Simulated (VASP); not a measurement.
Crystal: Mg.

```
CELL_PARAMETERS angstrom
-1.79765 1.79765 1.79765
1.79765 -1.79765 1.79765
1.79765 1.79765 -1.79765
ATOMIC_POSITIONS crystal
Mg 0.00000 0.00000 0.00000
```

| Quantity | Value |
| --- | --- |
| Program | VASP 6.6.1 |
| Task | relaxation of cell and atoms |
| Functional | LDA |
| Potentials or basis | VASP PAW LDA potentials, release 64 (Mg_sv) |
| Cutoff | 600 eV |
| k mesh | 12 × 12 × 12 |
| Occupations | fermi-dirac, width 0.1 eV |
| Spin | no spin polarisation |

At the start: pressure -2.8 GPa; volume 23.24 Å³/atom.

Task: Where does the relaxation end?

Result: Over 3 steps the energy falls by 18.0 meV/atom and the volume is 21.33 Å³/atom (-8.2 %); space group Im-3m (No. 229, to 0.05 Å).

Step by step:
```tsv
step	energy change (eV)	largest force (eV/Å)	pressure (GPa)	volume (Å³)
1	0.0000	0.0000	-2.80	23.24
2	-0.0161	0.0000	-0.98	21.90
3	-0.0180	0.0000	-0.04	21.33
```

Final structure:
```
CELL_PARAMETERS angstrom
-1.74699 1.74699 1.74699
1.74699 -1.74699 1.74699
1.74699 1.74699 -1.74699
ATOMIC_POSITIONS crystal
Mg 0.00000 0.00000 0.00000
```

Caveat: the cutoff is under 1.25 times the usual one of these potentials, so pressure, stress and relaxed cells hold a basis-set (Pulay) error.

A second look at the settings:

There is a fault in the input of the VASP run above. ENCUT = 600 eV leaves little margin over the default cutoff (ENMAX) of the Mg_sv potential. An incomplete basis shows most in the stress, where it acts as a false pressure (Pulay stress), and so also in a relaxed cell. The usual choice for stresses is about 1.3 times the largest ENMAX.

The run was repeated with this line in the INCAR, all else as before:

```
ENCUT = 650
```

|  | first run | second run |
| --- | --- | --- |
| relaxed volume per atom (Å³) | 21.33 | 21.22 |

Here the values hardly move, which could only be known by checking.

Both runs used VASP 6.6.1, the later one in a build with local bug fixes that don't change this comparison. The second took 16 s on one core of an Intel Xeon 6975P-C, on a shared host.

Command line:

```sh
cat potpaw_LDA.64/Mg_sv/POTCAR > POTCAR
mpirun -np 1 vasp_std > vasp.out
```
